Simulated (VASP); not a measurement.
# Sm2Y (P1) in VASP: single point with PBE

Aim: the single point of Sm2Y with PBE.

Program: VASP 6.6.1. These are calculated values, not measurements. Logs are shortened: lines on timing, memory, paths and dates and some standing lists are left out, and cuts for length are marked.

## (1) The cell of the first run

The typed cell holds 3 atoms: a = 5.421 Å, b = 5.474 Å, c = 5.479 Å, α = 61.37°, β = 64.22°, γ = 60.78°.

## (2) Single point, PBE

Input file INCAR:

```
SYSTEM = Sm2Y
ALGO = Normal ; EDIFF = 1E-6
ENCUT = 600 ; GGA = PE
GGA_COMPAT = .FALSE. ; ISIF = 2
ISMEAR = -1 ; LASPH = .TRUE.
LCHARG = .FALSE. ; LMAXMIX = 6
LREAL = .FALSE. ; LWAVE = .FALSE.
NBANDS = 28 ; NELM = 200
PREC = Accurate ; SIGMA = 0.15
```

Input file KPOINTS:

```
Automatic mesh
0
Gamma
  2 2 2
  0.5 0.5 0.5
```

Input file POSCAR:

```
Sm2Y
1.0
   -3.7306890000     -0.1256080000      3.9304160000
    0.0725260000      3.8635860000      3.8773350000
   -3.7783260000      3.9643050000     -0.1732450000
Y Sm
1 2
Direct
   -0.0197580000      0.4932760000      1.0366810000
    0.3627760000      0.7108260000      1.2455700000
    0.8284690000      1.2180720000      1.7527720000
```

Potentials or basis: VASP PAW PBE potentials, release 64 (Y_sv, Sm).

Command:

```console
> cat potpaw_PBE.64/Y_sv/POTCAR potpaw_PBE.64/Sm/POTCAR > POTCAR
> mpirun -np 1 vasp_std > vasp.out
```

OUTCAR:

```text
SYSTEM = Sm2Y
   EDIFF = 1E-6
   ENCUT = 600
   GGA = PE
   ISIF = 2
   ISMEAR = -1
   LASPH = .TRUE.
   LREAL = .FALSE.
   NELM = 200
   PREC = Accurate

 ion  position               nearest neighbor table
   1  0.980  0.493  0.037-   2 2.83   3 3.15   3 3.29   3 3.33   2 3.56   2 3.58   2 3.76   3 3.88

   2  0.363  0.711  0.246-   1 2.83   1 3.56   1 3.58   1 3.76
   3  0.828  0.218  0.753-   1 3.15   1 3.29   1 3.33   1 3.88

  LATTYP: Found a triclinic cell.
 ALAT       =     9.3976386258
 B/A-ratio  =     0.5825023760
 C/A-ratio  =     0.6165310202
 COS(alpha) =     0.0035625454
 COS(beta)  =     0.3044683811
 COS(gamma) =     0.8640445413

  Lattice vectors:

 A1 = (   3.6581630000,  -3.7379780000,  -7.8077510000)
 A2 = (  -0.0725260000,  -3.8635860000,  -3.8773350000)
 A3 = (  -0.0476370000,   4.0899130000,  -4.1036610000)

Analysis of symmetry for initial positions (statically):
=====================================================================
 Subroutine PRICEL returns:
 Original cell was already a primitive cell.

 Routine SETGRP: Setting up the symmetry group for a
 triclinic supercell.

 Subroutine GETGRP returns: Found  1 space group operations
 (whereof  1 operations were pure point group operations)
 out of a pool of  2 trial point group operations.

The static configuration has the point symmetry C_1 .

Analysis of symmetry for dynamics (positions and initial velocities):
=====================================================================
 Subroutine PRICEL returns:
 Original cell was already a primitive cell.

 Routine SETGRP: Setting up the symmetry group for a
 triclinic supercell.

 Subroutine GETGRP returns: Found  1 space group operations
 (whereof  1 operations were pure point group operations)
 out of a pool of  2 trial point group operations.

The dynamic configuration has the point symmetry C_1 .

 Subroutine INISYM returns: Found  1 space group operations
 (whereof  1 operations are pure point group operations),
 and found     1 'primitive' translations

----------------------------------------------------------------------------------------

                                     Primitive cell

  volume of cell :     120.1857

  direct lattice vectors                    reciprocal lattice vectors
    -3.730689000 -0.125608000  3.930416000    -0.133462513 -0.121788790  0.123853359
     0.072526000  3.863586000  3.877335000     0.129463047  0.128939768  0.127004936
    -3.778326000  3.964305000 -0.173245000    -0.130402574  0.122728315 -0.119853926

  length of vectors
     5.420515448  5.474146829  5.479185644     0.219053432  0.222522803  0.215480937

  position of ions in fractional coordinates (direct lattice)
     0.980242000  0.493276000  0.036681000
     0.362776000  0.710826000  0.245570000
     0.828469000  0.218072000  0.752772000

  ion indices of the primitive-cell ions
   primitive index   ion index
                 1           1
                 2           2
                 3           3

----------------------------------------------------------------------------------------

 KPOINTS: Automatic mesh

Automatic generation of k-mesh.
 Grid dimensions read from file:
 generate k-points for:    2    2    2

 Generating k-lattice:

  Cartesian coordinates                     Fractional coordinates (reciprocal lattice)
    -0.066731256 -0.060894395  0.061926680     0.500000000 -0.000000000 -0.000000000
     0.064731523  0.064469884  0.063502468     0.000000000  0.500000000  0.000000000
    -0.065201287  0.061364157 -0.059926963    -0.000000000  0.000000000  0.500000000

  Length of vectors
     0.109526716  0.111261401  0.107740468

  Shift w.r.t. Gamma in fractional coordinates (k-lattice)
     0.500000000  0.500000000  0.500000000

 Subroutine IBZKPT returns following result:
 ===========================================

 Found      4 irreducible k-points:

 Following reciprocal coordinates:
            Coordinates               Weight
  0.250000  0.250000  0.250000      2.000000
 -0.250000  0.250000  0.250000      2.000000
  0.250000 -0.250000  0.250000      2.000000
 -0.250000 -0.250000  0.250000      2.000000
   k-points           NKPTS =      4   k-points in BZ     NKDIM =      4   number of bands    NBANDS=     28
   number of dos      NEDOS =    301   number of ions     NIONS =      3
   total plane-waves  NPLWV = 110592
   dimension x,y,z NGX =    48 NGY =   48 NGZ =   48
   dimension x,y,z NGXF=    96 NGYF=   96 NGZF=   96
   ions per type =               1   2
   NGX,Y,Z   is equivalent  to a cutoff of  14.72, 14.58, 14.56 a.u.
   NGXF,Y,Z  is equivalent  to a cutoff of  29.44, 29.15, 29.13 a.u.
 SYSTEM =  Sm2Y
   PREC   = accura    normal or accurate (medium, high low for compatibility)
   ISTART =      0    job   : 0-new  1-cont  2-samecut
   ICHARG =      2    charge: 1-file 2-atom 10-const
   ISPIN  =      1    spin polarized calculation?
   LNONCOLLINEAR =      F non collinear calculations
   LSORBIT =      F    spin-orbit coupling
   LASPH  =      T    aspherical Exc in radial PAW
   ENCUT  =  600.0 eV  44.10 Ry    6.64 a.u.  10.83 10.93 10.94*2*pi/ulx,y,z
   NELM   =    200;   NELMIN=  2; NELMDL= -5     # of ELM steps
   EDIFF  = 0.1E-05   stopping-criterion for ELM
   LREAL  =      F    real-space projection
[... 7 lines left out ...]
   TEBEG  =    0.0;   TEEND  =   0.0 temperature during run
   PSTRESS=    0.0 pullay stress
   NELECT =      43.0000    total number of electrons
   NUPDOWN=      -1.0000    fix difference up-down
   EMIN   =  10.00;   EMAX   =-10.00  energy-range for DOS
   EFERMI =   0.00;   METHOD = LEGACY
   ISMEAR =    -1;   SIGMA  =   0.15  broadening in eV -4-tet -1-fermi 0-gaus
   EFERMI_NEDOS =   21; number of points for ismear=-14 and -15
   IALGO  =     38    algorithm
   IMIX   =      4    mixing-type and parameters
     AMIX     =   0.40;   BMIX     =  1.00
     AMIX_MAG =   1.60;   BMIX_MAG =  1.00
  volume/ion in A,a.u.               =      40.06       270.35
  Fermi-wavevector in a.u.,A,eV,Ry     =   1.162198  2.196235 18.377440  1.350704
  Thomas-Fermi vector in A             =   2.298762
   LORBIT       =      0    0 simple, 1 ext, 2 COOP (PROOUT), +10 PAW based schemes
   GGA     = PE    functional components
   LHFCALC =     F    Hartree Fock is set to
   AEXX    =    0.0000 exact exchange contribution
   IVDW    =     0    specifies the selected vdW correction
   LEPSILON=     F    determine dielectric tensor
   LRPA    =     F    only Hartree local field effects (RPA)
 non-spin polarized calculation
  energy-cutoff  :      600.00
  volume of cell :      120.19
 maximum number of plane-waves:      4019
 NGX is ok and might be reduce to    48

 number of electron      43.0000001 magnetization

 Free energy of the ion-electron system (eV)
  ---------------------------------------------------
  ext. energy  EPLUGINS =         0.00000000
  ---------------------------------------------------
  free energy    TOTEN  =       -14.43464403 eV

  energy without entropy =      -11.96235193  energy(sigma->0) =      -13.19849798

 E-fermi :   2.0056     XC(G=0):  -8.8595

 val. band max:        2.0050562628   @ k =  -0.2500  -0.2500   0.2500
 cond. band min:       2.0101677821   @ k =  -0.2500   0.2500   0.2500
 fundamental gap:      0.0051115192
 Fermi energy:         2.0056330807

 k-point     1 :       0.2500    0.2500    0.2500
  band No.  band energies     occupation
      1     -40.4803      2.00000
      2     -37.6558      2.00000
      3     -37.6178      2.00000
      4     -20.7142      2.00000
      5     -20.5865      2.00000
      6     -20.5390      2.00000
[... 20 lines left out ...]
     27       2.1039      0.68366
     28       2.1432      0.57107

 k-point     2 :      -0.2500    0.2500    0.2500
  band No.  band energies     occupation
      1     -40.4790      2.00000
      2     -37.6528      2.00000
      3     -37.6231      2.00000
      4     -20.6968      2.00000
      5     -20.5842      2.00000
      6     -20.5498      2.00000
[... 20 lines left out ...]
     27       2.1013      0.69151
     28       2.1066      0.67565

 k-point     3 :       0.2500   -0.2500    0.2500
  band No.  band energies     occupation
      1     -40.4790      2.00000
      2     -37.6512      2.00000
      3     -37.6246      2.00000
      4     -20.7058      2.00000
      5     -20.5980      2.00000
      6     -20.5327      2.00000
[... 20 lines left out ...]
     27       2.1119      0.65991
     28       2.1187      0.63987

 k-point     4 :      -0.2500   -0.2500    0.2500
  band No.  band energies     occupation
      1     -40.4794      2.00000
      2     -37.6527      2.00000
      3     -37.6224      2.00000
      4     -20.7086      2.00000
      5     -20.5980      2.00000
      6     -20.5282      2.00000
[... 20 lines left out ...]
     27       2.1069      0.67471
     28       2.1120      0.65966

------------------------ aborting loop because EDIFF is reached ----------------------------------------

  FORCE on cell =-STRESS in cart. coord.  units (eV):
  Direction    XX          YY          ZZ          XY          YZ          ZX
  --------------------------------------------------------------------------------------
  -------------------------------------------------------------------------------------
  Total       -1.0649027     -0.9392820     -1.2913151      0.4344257     -0.1333419     -0.0324852
  in kB      -14.1960568    -12.5214259    -17.2143251      5.7912626     -1.7775607     -0.4330549
  external PRESSURE =     -14.6439359 kB  Pullay stress =       0.0000000 kB

 VOLUME and BASIS-vectors are now :
 -----------------------------------------------------------------------------
  energy-cutoff  :      600.00
  volume of cell :      120.19
      direct lattice vectors                 reciprocal lattice vectors
    -3.730689000 -0.125608000  3.930416000    -0.133462513 -0.121788790  0.123853359
     0.072526000  3.863586000  3.877335000     0.129463047  0.128939768  0.127004936
    -3.778326000  3.964305000 -0.173245000    -0.130402574  0.122728315 -0.119853926

 POSITION                                       TOTAL-FORCE (eV/Angst)
 -----------------------------------------------------------------------------------
     -3.75980      1.92810      5.75900        -0.442265     -0.599731      0.579940
     -2.22969      3.67428      4.13943         0.319150      0.555264     -0.464357
     -5.91916      3.72270      3.97135         0.123114      0.044468     -0.115583
 -----------------------------------------------------------------------------------
    total drift:                                0.000440      0.000546     -0.002689

  FREE ENERGIE OF THE ION-ELECTRON SYSTEM (eV)
  ---------------------------------------------------
  free  energy   TOTEN  =       -14.4346440316 eV

  energy  without entropy=      -11.9623519260  energy(sigma->0) =      -13.19849798
```

It took 7.5 min on 1 thread of Intel Xeon 8481C, shared host; peak memory 0.34 GiB.

What came out:

```
Free energy            : -14.4346 eV
Pressure               : -1.5 GPa
Largest force          : 0.944 eV/Å
Band gap on the k mesh : zero (an odd number of electrons rules out a gap without spin polarisation)
```

Forces in eV/Å, atoms in the order of the input:
```
Y   -0.442 -0.600  0.580
Sm   0.319  0.555 -0.464
Sm   0.123  0.044 -0.116
```

Stress tensor (GPa, compression positive):
```
-1.42  0.58 -0.04
 0.58 -1.25 -0.18
-0.04 -0.18 -1.72
```

Levels at points of the mesh, in eV from the Fermi level:
```
           k point  band 16  band 17  band 18  band 19  band 20  band 21  band 22  band 23
(0.25, 0.25, 0.25)    -0.27    -0.11    -0.08    -0.01     0.01     0.03     0.05     0.05
```

Caveat: the k points lie up to 0.70 Å⁻¹ apart, too coarse for converged energies and pressures of a metal; the highest band isn't always empty, so the run may have too few bands; spin-orbit coupling is left out, which moves the levels of the heavy elements; semilocal functionals describe open f shells poorly, which spoils levels, moments and volumes. Spin polarisation is off, so any magnetic state and its effect on volume and gap are missing.

The «fundamental gap» in VASP's log is the distance between the sampled levels on either side of the Fermi energy, which even a metal has on a finite mesh.

Refining the calculation:

The output of the VASP run above holds a warning:

```
Your highest band is occupied at some k-points! Unless you are
performing a calculation for an insulator or semiconductor, without
unoccupied bands, you have included TOO FEW BANDS!! Please increase
the parameter NBANDS in file INCAR to ensure that the highest band
is unoccupied at all k-points. It is always recommended to include
a few unoccupied bands to accelerate the convergence of
molecular-dynamics runs (even for insulators or semiconductors),
since the presence of unoccupied bands improves wavefunction
prediction and helps to suppress 'band-crossings'.
```

With 28 bands the highest one wasn't always empty. A run without an empty band can't tell whether further states should be occupied, and if they should, its results are off.

The run was repeated with this line in the INCAR, and nothing else changed:

```
NBANDS = 40
```

The warning no longer appears.

|  | first run | second run |
| --- | --- | --- |
| energy per atom, σ → 0 (eV) | -4.3995 | -4.3869 |
| pressure (GPa) | -1.46 | -1.06 |
| largest force on an atom (eV/Å) | 0.944 | 1.014 |

With the change the energy per atom rises by 0.0126 eV and the largest force rises by 0.070 eV/Å. As far as this setting goes, the second run's values are the better ones. The other settings and the input cell are as before, and weren't tested.

Both runs used VASP 6.6.1, the later one in a build with local bug fixes that don't change this comparison. The second took 111 s on one core of an Intel Xeon 6975P-C, on a shared host.
